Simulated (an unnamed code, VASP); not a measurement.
# SiSe2 in two plane-wave programs, part 2 of 2

One calculation is typed for both programs; each brings its own data sets. How far apart do they land? The cell is taken from a series of runs on this material, whose earlier steps may have relaxed, scaled, displaced or heated it; both programs get it as it stands.

VASP 6.6.1 and the unnamed code.

So far: The starting structure; the unnamed code: zone-centre phonons, PBE.

### 3. VASP: zone-centre phonons, PBE

Level of this step: PBE; plane waves and PAW (Si, Se) (VASP).

The same cell, functional, mesh and smearing now go to VASP, with its own data sets.

Lines of VASP's logs that name or quote its potential files are left out.

File INCAR:

```
SYSTEM = SiSe2
PREC = Accurate
ENCUT = 500
EDIFF = 1E-08
NELM = 120
ISMEAR = 1
SIGMA = 0.2
LREAL = .FALSE.
ALGO = Normal
GGA = PE
NBANDS = 14
LORBIT = 11
LWAVE = .FALSE.
LCHARG = .FALSE.
ISIF = 2
LDIPOL = .TRUE.
IDIPOL = 3
DIPOL = 0.5 0.5 0.328
LVHAR = .TRUE.
IBRION = 8
LASPH = .TRUE.
GGA_COMPAT = .FALSE.
NELMDL = -8
KPAR = 2
```

File POSCAR:

```
SiSe2
1.0
    3.5046319766      0.0000000000      0.0000000000
   -1.7523159883      2.9755885516      0.0000000000
    0.0000000000      0.0000000000     30.4600000000
Si Se
1 2
Direct
    0.3332352758      0.6664705515      0.3282994091
    0.6667156954      0.3334313909      0.3804916074
    0.6667156954      0.3334313909      0.2761072108
```

File KPOINTS:

```
Automatic mesh
0
Gamma
15 15 1
0 0 0
```

Potentials, in the order of the species: Si and Se (PBE family, release 64).

The run is started by

```
$ mpirun -np 2 vasp_std
```

Numbers of over 12 decimals in the logs are rounded to 6 here.

The program printed:

```text
[banner, memory and clock lines left out]
running    2 mpi-ranks, on    1 nodes
 distrk:  each k-point on    1 cores,    2 groups
 distr:  one band on    1 cores,    1 groups

 POSCAR found type information on POSCAR SiSe
 POSCAR found :  2 types and       3 ions
 LDA part: xc-table for (Slater+PW92), standard interpolation
 POSCAR, INCAR and KPOINTS ok, starting setup
 FFT: planning ... GRIDC
 FFT: planning ... GRID_SOFT
 FFT: planning ... GRID
 WAVECAR not read
 entering main loop
       N       E                     dE             d eps       ncg     rms          rms(c)
DAV:   1     0.116530209864E+03    0.11653E+03   -0.44277E+03  1792   0.741E+02
DAV:   2     0.140318960526E+01   -0.11513E+03   -0.10654E+03  3136   0.133E+02
DAV:   3    -0.119894936253E+02   -0.13393E+02   -0.13109E+02  2406   0.582E+01
DAV:   4    -0.123511736858E+02   -0.36168E+00   -0.35908E+00  2430   0.114E+01
DAV:   5    -0.123580442778E+02   -0.68706E-02   -0.68684E-02  2338   0.157E+00
DAV:   6    -0.123582685070E+02   -0.22423E-03   -0.22422E-03  2514   0.295E-01
DAV:   7    -0.123582754690E+02   -0.69620E-05   -0.69622E-05  2470   0.467E-02
DAV:   8    -0.123582757412E+02   -0.27218E-06   -0.27211E-06  2668   0.861E-03    0.540E+00
DAV:   9    -0.122206860779E+02    0.13759E+00   -0.14583E-01  2170   0.213E+00    0.319E+00
DAV:  10    -0.121929032408E+02    0.27783E-01   -0.11920E-01  2308   0.196E+00    0.401E-01
DAV:  11    -0.121927041316E+02    0.19911E-03   -0.98226E-03  2230   0.601E-01    0.289E-01
DAV:  12    -0.121926639077E+02    0.40224E-04   -0.75688E-04  2548   0.179E-01    0.109E-01
DAV:  13    -0.121927011865E+02   -0.37279E-04   -0.18009E-04  2452   0.823E-02    0.362E-02
DAV:  14    -0.121927376192E+02   -0.36433E-04   -0.58179E-05  2320   0.449E-02    0.158E-02
[...]
DAV:  21    -0.121928921558E+02   -0.21956E-05   -0.30985E-08  2254   0.556E-04    0.288E-04
DAV:  22    -0.121928940780E+02   -0.19221E-05   -0.24653E-08  2182   0.519E-04    0.133E-04
DAV:  23    -0.121928944805E+02   -0.40252E-06   -0.82431E-09  2088   0.271E-04    0.131E-04
DAV:  24    -0.121928949754E+02   -0.49493E-06   -0.23442E-09  1872   0.201E-04    0.923E-05
DAV:  25    -0.121928951629E+02   -0.18750E-06    0.15562E-11  1748   0.109E-04    0.773E-05
DAV:  26    -0.121928952896E+02   -0.12667E-06    0.24747E-10  1700   0.874E-05    0.184E-05
DAV:  27    -0.121928953075E+02   -0.17890E-07    0.10047E-09  1760   0.413E-05    0.646E-06
DAV:  28    -0.121928953145E+02   -0.70373E-08    0.11467E-09  1586   0.216E-05
   1 F= -.12192895E+02 E0= -.12192392E+02  d E =-.151091E-02
 Linear response reoptimize wavefunctions to high precision
DAV:   1    -0.121928953178E+02   -0.32941E-08    0.11642E-09  1550   0.133E-05
DAV:   2    -0.121928953178E+02   -0.21373E-10    0.11769E-09  1754   0.583E-06
DAV:   3    -0.121928953178E+02   -0.13642E-11    0.11789E-09  1472   0.265E-06
 Linear response DOF=           6
 Linear response progress:
  Degree of freedom:   1/  6
       N       E                     dE             d eps       ncg     rms          rms(c)
RMM:   1    -0.161757006655E-01   -0.16176E-01    0.49315E-03  7483   0.799E-01
RMM:   2    -0.144854111752E-01    0.16903E-02   -0.10364E-03  5152   0.194E-01    0.685E-02
RMM:   3    -0.144527667429E-01    0.32644E-04   -0.37290E-05  5106   0.379E-02    0.404E-02
RMM:   4    -0.144311687282E-01    0.21598E-04   -0.19624E-05  5103   0.303E-02    0.428E-03
RMM:   5    -0.144116745103E-01    0.19494E-04   -0.79955E-07  5415   0.568E-03    0.166E-03
RMM:   6    -0.144027213524E-01    0.89532E-05   -0.14387E-07  5588   0.201E-03    0.555E-04
RMM:   7    -0.144034447111E-01   -0.72336E-06   -0.20295E-08  5476   0.732E-04    0.957E-05
RMM:   8    -0.144033165763E-01    0.12813E-06   -0.13117E-08  5727   0.138E-04    0.315E-05
RMM:   9    -0.144034420693E-01   -0.12549E-06   -0.12070E-08  5623   0.633E-05    0.633E-06
RMM:  10    -0.144034171834E-01    0.24886E-07   -0.59256E-09  5806   0.128E-05    0.353E-06
RMM:  11    -0.144034203210E-01   -0.31376E-08   -0.88606E-10  5567   0.866E-06    0.740E-07
 first order change of Fermi-energy   0.12130E-03
 force on displaced ion       1 direction 1 :  -3.088  -0.001   0.000
 Linear response progress:
  Degree of freedom:   2/  6
       N       E                     dE             d eps       ncg     rms          rms(c)
RMM:   1    -0.160360558877E-01   -0.16036E-01    0.48290E-03  4216   0.797E-01
RMM:   2    -0.143482884227E-01    0.16878E-02   -0.10415E-03  2902   0.194E-01    0.687E-02
RMM:   3    -0.143148369115E-01    0.33452E-04   -0.38329E-05  2886   0.377E-02    0.405E-02
RMM:   4    -0.142924060282E-01    0.22431E-04   -0.19871E-05  2918   0.300E-02    0.436E-03
RMM:   5    -0.142746181194E-01    0.17788E-04   -0.82319E-07  3104   0.559E-03    0.175E-03
RMM:   6    -0.142650082410E-01    0.96099E-05   -0.16877E-07  3125   0.216E-03    0.543E-04
RMM:   7    -0.142656386935E-01   -0.63045E-06   -0.19683E-08  3130   0.726E-04    0.113E-04
RMM:   8    -0.142655737218E-01    0.64972E-07   -0.78584E-10  3247   0.147E-04    0.334E-05
RMM:   9    -0.142656993637E-01   -0.12564E-06    0.36063E-10  3167   0.675E-05    0.846E-06
RMM:  10    -0.142656771842E-01    0.22179E-07    0.25018E-10  3288   0.151E-05    0.544E-06
RMM:  11    -0.142656718214E-01    0.53628E-08    0.94163E-12  3168   0.199E-05    0.304E-06
[...]
RMM:   4    -0.291695502976E-01    0.18736E-02   -0.10274E-03  3031   0.116E-01    0.650E-02
RMM:   5    -0.289948459604E-01    0.17470E-03   -0.31662E-04  3147   0.887E-02    0.204E-02
RMM:   6    -0.290269943010E-01   -0.32148E-04   -0.56476E-06  3221   0.155E-02    0.160E-02
RMM:   7    -0.290814100747E-01   -0.54416E-04   -0.43398E-06  3184   0.104E-02    0.467E-03
RMM:   8    -0.290918205018E-01   -0.10410E-04   -0.80661E-07  3220   0.443E-03    0.243E-03
RMM:   9    -0.291078152942E-01   -0.15995E-04   -0.15444E-06  3374   0.413E-03    0.144E-03
RMM:  10    -0.291112075961E-01   -0.33923E-05   -0.10662E-07  3230   0.785E-04    0.886E-04
RMM:  11    -0.291191410873E-01   -0.79335E-05   -0.33801E-07  3299   0.136E-03    0.415E-04
RMM:  12    -0.291197197174E-01   -0.57863E-06   -0.97211E-08  3425   0.643E-04    0.147E-04
RMM:  13    -0.291199366709E-01   -0.21695E-06   -0.63929E-08  3343   0.443E-04    0.631E-05
RMM:  14    -0.291199321932E-01    0.44776E-08   -0.40016E-08  3517   0.258E-04    0.517E-05
 first order change of Fermi-energy   0.12787E+00
 force on displaced ion       1 direction 3 :   0.000   0.000  -6.500
 Linear response progress:
  Degree of freedom:   4/  6
       N       E                     dE             d eps       ncg     rms          rms(c)
RMM:   1    -0.741319802018E-01   -0.74132E-01    0.52288E-02  7432   0.157E+00
RMM:   2    -0.743446490167E-01   -0.21267E-03   -0.24967E-03  5037   0.297E-01    0.999E-02
RMM:   3    -0.746090046491E-01   -0.26436E-03   -0.12536E-04  5200   0.636E-02    0.552E-02
RMM:   4    -0.750516205948E-01   -0.44262E-03   -0.67115E-05  5226   0.457E-02    0.727E-03
RMM:   5    -0.750362320763E-01    0.15389E-04   -0.29370E-06  5540   0.975E-03    0.244E-03
RMM:   6    -0.750362616264E-01   -0.29550E-07   -0.91431E-08  5710   0.192E-03    0.115E-03
RMM:   7    -0.750445052901E-01   -0.82437E-05   -0.35562E-08  5337   0.962E-04    0.243E-04
RMM:   8    -0.750461479711E-01   -0.16427E-05   -0.11040E-08  5795   0.296E-04    0.792E-05
RMM:   9    -0.750463810608E-01   -0.23309E-06    0.78724E-09  5760   0.893E-05    0.363E-05
RMM:  10    -0.750462759632E-01    0.10510E-06    0.14422E-08  5557   0.716E-05    0.112E-05
RMM:  11    -0.750463873706E-01   -0.11141E-06    0.11825E-09  5960   0.156E-05    0.486E-06
RMM:  12    -0.750464212375E-01   -0.33867E-07    0.10891E-08  5354   0.969E-06    0.622E-07
RMM:  13    -0.750464167900E-01    0.44475E-08    0.52114E-09  4990   0.216E-06    0.273E-07
 first order change of Fermi-energy  -0.49885E-04
 force on displaced ion       2 direction 1 :   1.129  -0.000   0.001
 Linear response progress:
  Degree of freedom:   5/  6
       N       E                     dE             d eps       ncg     rms          rms(c)
RMM:   1    -0.737757876836E-01   -0.73776E-01    0.49789E-02  4185   0.157E+00
RMM:   2    -0.738166347086E-01   -0.40847E-04   -0.24623E-03  2859   0.298E-01    0.988E-02
RMM:   3    -0.740807477922E-01   -0.26411E-03   -0.12003E-04  2951   0.626E-02    0.548E-02
RMM:   4    -0.745216942758E-01   -0.44095E-03   -0.65997E-05  2982   0.451E-02    0.750E-03
RMM:   5    -0.745144743695E-01    0.72199E-05   -0.32247E-06  3202   0.878E-03    0.436E-03
RMM:   6    -0.745051533522E-01    0.93210E-05   -0.42499E-07  3139   0.387E-03    0.143E-03
RMM:   7    -0.745118114372E-01   -0.66581E-05   -0.17434E-08  3254   0.111E-03    0.391E-04
RMM:   8    -0.745161424457E-01   -0.43310E-05    0.14676E-09  3011   0.474E-04    0.911E-05
RMM:   9    -0.745165679200E-01   -0.42547E-06    0.88729E-10  3272   0.172E-04    0.357E-05
RMM:  10    -0.745164817757E-01    0.86144E-07   -0.43789E-09  3276   0.580E-05    0.920E-06
RMM:  11    -0.745165850573E-01   -0.10328E-06   -0.14502E-08  3331   0.176E-05    0.548E-06
RMM:  12    -0.745166001159E-01   -0.15059E-07    0.59890E-09  3272   0.166E-05    0.257E-06
RMM:  13    -0.745166081079E-01   -0.79920E-08    0.33482E-09  3253   0.111E-05    0.173E-06
 first order change of Fermi-energy  -0.98757E-02
 force on displaced ion       2 direction 2 :  -0.000   0.888  -0.112
 Linear response progress:
  Degree of freedom:   6/  6
       N       E                     dE             d eps       ncg     rms          rms(c)
RMM:   1    -0.118369323269E+00   -0.11837E+00    0.25391E-01  4921   0.189E+00
RMM:   2    -0.118297877360E+00    0.71446E-04   -0.52306E-03  3136   0.529E-01    0.213E-01
RMM:   3    -0.115932667758E+00    0.23652E-02   -0.97289E-03  3328   0.283E-01    0.175E-01
[... 16 lines left out ...]
RMM:  20    -0.114634802071E+00   -0.30082E-07   -0.66394E-10  3001   0.594E-06    0.134E-06
RMM:  21    -0.114634895234E+00   -0.93163E-07    0.54289E-10  2967   0.518E-06    0.637E-07
RMM:  22    -0.114634935000E+00   -0.39766E-07    0.13132E-09  2702   0.268E-06    0.335E-07
RMM:  23    -0.114634966636E+00   -0.31635E-07    0.25999E-09  2664   0.207E-06    0.132E-07
RMM:  24    -0.114634973078E+00   -0.64426E-08    0.16460E-09  1904   0.105E-06    0.699E-08
 first order change of Fermi-energy   0.39080E+00
 force on displaced ion       2 direction 3 :  -0.000  -0.113 -13.352
 Linear response finished
```

OUTCAR, selected parts (step 3):

```text
ion  position               nearest neighbor table
   1  0.333  0.666  0.328-   3 2.54   2 2.54   3 2.57   2 2.57   3 2.57   2 2.57
   2  0.667  0.333  0.380-   1 2.54   1 2.57   1 2.57
   3  0.667  0.333  0.276-   1 2.54   1 2.57   1 2.57

  LATTYP: Found a base centered orthorhombic cell.
 ALAT       =     3.5046319766
 B/A-ratio  =     1.6980890270
 C/A-ratio  =     8.6913548137

 Subroutine GETGRP returns: Found  4 space group operations
 (whereof  2 operations were pure point group operations)

The static configuration has the point symmetry C_1h.
 The point group associated with its full space group is C_2v.

 Found     64 irreducible k-points:

   k-points           NKPTS =     64   k-points in BZ     NKDIM =     64   number of bands    NBANDS=     14

   dimension x,y,z NGX =    28 NGY =   28 NGZ =  224
   dimension x,y,z NGXF=    56 NGYF=   56 NGZF=  448

   ENCUT  =  500.0 eV  36.75 Ry    6.06 a.u.   6.39  6.30 55.54*2*pi/ulx,y,z

   NELECT =      16.0000    total number of electrons

 k-points in reciprocal lattice and weights: Automatic mesh
   0.00000000  0.00000000  0.00000000       0.004
   0.06666667  0.00000000  0.00000000       0.018
   0.13333333  0.00000000  0.00000000       0.018
   0.20000000  0.00000000  0.00000000       0.018
   0.26666667  0.00000000  0.00000000       0.018
   0.33333333  0.00000000  0.00000000       0.018
   0.40000000  0.00000000  0.00000000       0.018
   0.46666667  0.00000000  0.00000000       0.018
   0.00000000  0.06666667  0.00000000       0.009
[...]
0.00000000  0.46666667  0.00000000       0.009
   0.06666667  0.46666667  0.00000000       0.009

 dipolmoment           0.000000      0.000000      0.000000 electrons x Angstroem

 average (electrostatic) potential at core
       1 -93.9663       2 -61.5592       3 -61.5592

  Total       -1.0313074     -0.2944150      0.0578213      0.0000000      0.0000000      0.0000000
  in kB       -5.2017983     -1.4849960      0.2916441      0.0000000      0.0000000      0.0000000
  external PRESSURE =      -2.1317168 kB  Pullay stress =       0.0000000 kB

  energy-cutoff  :      500.00
  volume of cell :      317.65
      direct lattice vectors                 reciprocal lattice vectors
     3.504631977  0.000000000  0.000000000     0.285336665  0.168033984  0.000000000
    -1.752315988  2.975588552  0.000000000     0.000000000  0.336067969  0.000000000
     0.000000000  0.000000000 30.460000000     0.000000000  0.000000000  0.032829941

 POSITION                                       TOTAL-FORCE (eV/Angst)
 -----------------------------------------------------------------------------------
      0.00000      1.98314     10.00000        -0.000000     -0.000551      0.000000
      1.75232      0.99215     11.58977         0.000000      0.000275      0.019661
      1.75232      0.99215      8.41023         0.000000      0.000275     -0.019661
 -----------------------------------------------------------------------------------
    total drift:                                0.000000     -0.000105     -0.000000

 Eigenvectors and eigenvalues of the dynamical matrix
 ----------------------------------------------------

   1 f  =   10.304772 THz    64.746790 2PiTHz  343.730183 cm-1    42.617092 meV
             X         Y         Z           dx          dy          dz
      0.000000  1.983142 10.000000     0.000000    0.000000   -0.759046
      1.752316  0.992155 11.589774    -0.000000    0.003415    0.460340
      1.752316  0.992155  8.410226    -0.000000   -0.003415    0.460340

   2 f  =    6.642879 THz    41.738437 2PiTHz  221.582579 cm-1    27.472726 meV
             X         Y         Z           dx          dy          dz
      0.000000  1.983142 10.000000     0.000000   -0.151661    0.000000
      1.752316  0.992155 11.589774    -0.000000    0.045107    0.697470
      1.752316  0.992155  8.410226    -0.000000    0.045107   -0.697470

   3 f  =    6.034423 THz    37.915397 2PiTHz  201.286681 cm-1    24.956357 meV
             X         Y         Z           dx          dy          dz
      0.000000  1.983142 10.000000     0.000000   -0.908827    0.000000
      1.752316  0.992155 11.589774    -0.000000    0.271075   -0.116341
      1.752316  0.992155  8.410226    -0.000000    0.271075    0.116341

   4 f  =    5.625648 THz    35.346992 2PiTHz  187.651434 cm-1    23.265802 meV
             X         Y         Z           dx          dy          dz
      0.000000  1.983142 10.000000    -0.921409   -0.000000   -0.000000
      1.752316  0.992155 11.589774     0.274777    0.000000   -0.000000
      1.752316  0.992155  8.410226     0.274777    0.000000    0.000000

   5 f/i=    0.000111 THz     0.000698 2PiTHz    0.003707 cm-1     0.000460 meV
             X         Y         Z           dx          dy          dz
      0.000000  1.983142 10.000000     0.388593   -0.000000   -0.000000
      1.752316  0.992155 11.589774     0.651535   -0.000000   -0.000000
      1.752316  0.992155  8.410226     0.651535   -0.000000    0.000000

   6 f/i=    0.001140 THz     0.007162 2PiTHz    0.038022 cm-1     0.004714 meV
             X         Y         Z           dx          dy          dz
      0.000000  1.983142 10.000000     0.000000    0.388629    0.000000
      1.752316  0.992155 11.589774     0.000000    0.651524    0.000117
      1.752316  0.992155  8.410226     0.000000    0.651524   -0.000117

   7 f/i=    3.278013 THz    20.596360 2PiTHz  109.342729 cm-1    13.556764 meV
             X         Y         Z           dx          dy          dz
      0.000000  1.983142 10.000000    -0.000000   -0.000000    0.531961
      1.752316  0.992155 11.589774     0.000000   -0.404381    0.441571
      1.752316  0.992155  8.410226    -0.000000    0.404381    0.441571

   8 f/i=    3.342554 THz    21.001888 2PiTHz  111.495611 cm-1    13.823688 meV
             X         Y         Z           dx          dy          dz
      0.000000  1.983142 10.000000    -0.000000    0.000000   -0.375321
      1.752316  0.992155 11.589774    -0.000000   -0.580056   -0.305127
      1.752316  0.992155  8.410226     0.000000    0.580056   -0.305127

   9 f/i=    3.430580 THz    21.554967 2PiTHz  114.431819 cm-1    14.187731 meV
             X         Y         Z           dx          dy          dz
      0.000000  1.983142 10.000000     0.000000    0.000000    0.000000
      1.752316  0.992155 11.589774    -0.707107    0.000000    0.000000
      1.752316  0.992155  8.410226     0.707107   -0.000000    0.000000

 ELASTIC MODULI CONTR FROM IONIC RELAXATION (kBar)
 Direction    XX          YY          ZZ          XY          YZ          ZX
 --------------------------------------------------------------------------------
 XX          -2.0447     -1.7768    -25.1812      0.0000      0.0000      0.0000
 YY          -1.7768     -1.5501    -21.4099      0.0000      0.0000      0.0000
 ZZ         -25.1812    -21.4099   -346.7081      0.0000     -0.0000      0.0000
 XY           0.0000      0.0000      0.0000     -0.2300     -0.0000     -0.0000
 YZ           0.0000      0.0000     -0.0000     -0.0000     -0.0115      0.0000
 ZX           0.0000      0.0000      0.0000     -0.0000      0.0000      0.0000
 --------------------------------------------------------------------------------

 vacuum level on the upper side and lower side of the slab         2.074         2.074
```

Energies printed during the response cycles are not total energies of the cell.

### 4. Side by side

Known differences besides the potentials themselves: the unnamed code cuts the interaction across the vacuum, VASP repeats the sheet with a dipole correction (LDIPOL); the data sets hold 36 valence electrons in the unnamed code (on its PAW soft_1 files) and 16 in VASP; the cutoff is 420 eV in the unnamed code and 500 eV in VASP. Total energies have different zeros and are not compared.

The two programs side by side:

```
                              quantity  unnamed   VASP  difference
frequency 3 of the sorted lists (cm⁻¹)     0.0  -109.3      +109.3
```

That frequency is where the two lists differ most. Here are all the zone-centre modes by rising frequency (cm⁻¹; imaginary ones negative). Three are rigid translations and should lie at zero:

```csv
program,modes
unnamed code,"-114.4, -110.8, 0.0, 0.0, 0.0, 186.6, 200.4, 220.8, 356.0"
VASP,"-114.4, -111.5, -109.3, 0.0, 0.0, 187.7, 201.3, 221.6, 343.7"
```

Not compared: the zone-centre modes one by one (VASP has an acoustic mode far from zero). Where the cell holds vacuum, a pressure given here is an average over it and none of the material.

### 5. Summary of results

```
difference in frequency 3 of the sorted lists (zone-centre phonons, PBE) : 109 cm⁻¹
```

**Reading.** The difference in frequency 3 of the sorted lists is 109 cm⁻¹ (zone-centre phonons, PBE). The data sets hold unlike numbers of valence electrons (36 in the unnamed code and 16 in VASP), so part of the differences may come from the potentials. What causes the difference of the zone-centre phonons, PBE pair stays open here. How closely two codes agree says nothing of how well the functional describes the real material.

### Rerun: the dipole correction in a response run

The input of VASP's phonon run in step 3 combines linear response (IBRION = 8) with the dipole correction (LDIPOL). VASP doesn't warn of that, but in this version the combination can spoil the modes that move atoms along the normal. The modes show it: a free slab can be moved in any direction at no cost, so three of them must be zero, yet only two lie within 10 cm⁻¹ of zero.

The rerun leaves the dipole correction out. Changes to INCAR:

```diff
-LDIPOL = .TRUE.
-IDIPOL = 3
-DIPOL = 0.5 0.5 0.328
-LVHAR = .TRUE.
-KPAR = 2
+KPAR = 8
```

KPAR shares the k points among the ranks. The runs of the test:

| run | LDIPOL |
| --- | --- |
| first run | on |
| rerun | off |
| finite displacements | on |

The modes in cm⁻¹, with imaginary ones negative and each column sorted, so that a row need not be the same vibration throughout:

| no. | first run | rerun | finite displacements | unnamed code, unchanged |
| --- | --- | --- | --- | --- |
| 1 | -114.4 | -114.4 | -114.5 | -114.4 |
| 2 | -111.5 | -110.8 | -110.9 | -110.8 |
| 3 | -109.3 | 0.0 | -0.1 | 0.0 |
| 4 | 0.0 | 0.0 | 0.0 | 0.0 |
| 5 | 0.0 | 0.0 | 0.0 | 0.0 |
| 6 | 187.7 | 187.7 | 187.6 | 186.6 |
| 7 | 201.3 | 201.3 | 201.3 | 200.4 |
| 8 | 221.6 | 221.4 | 221.4 | 220.8 |
| 9 | 343.7 | 355.7 | 356.3 | 356.0 |

Finite displacements (IBRION = 6) are an independent check, and do work with the dipole correction. Row by row, the rerun and that check differ by at most 0.6 cm⁻¹. The first run was on 2 MPI ranks of Intel Xeon 6975P-C (Granite Rapids), shared host. The new runs used another build of VASP 6.6.1, on 8 MPI ranks of AMD EPYC (Zen 4) in a virtual machine, shared host.

Row by row, the first run and the rerun differ most at no. 3 (-109.3 against 0.0 cm⁻¹) and no. 9 (343.7 against 355.7 cm⁻¹). Row by row, the rerun and the unnamed code differ by at most 1.1 cm⁻¹. These values supersede the first ones. Other numbers and conclusions above still rest on the first settings, and may be off too.

[Lines on the potential files, build, host, timing and source positions are cut from VASP's logs without a mark.]

[Logs are printed without paths, hosts, clocks, repeated set-up lines and the standing remarks that a program may print on its own settings, such as how far it seeks lower states.]

[Hosts, paths, dates, database ids (printed as entryN), source tags and the programs' standing remarks are cut or masked in the printed files.]

[VASP runs that did not converge can be left out without a line of their own.]
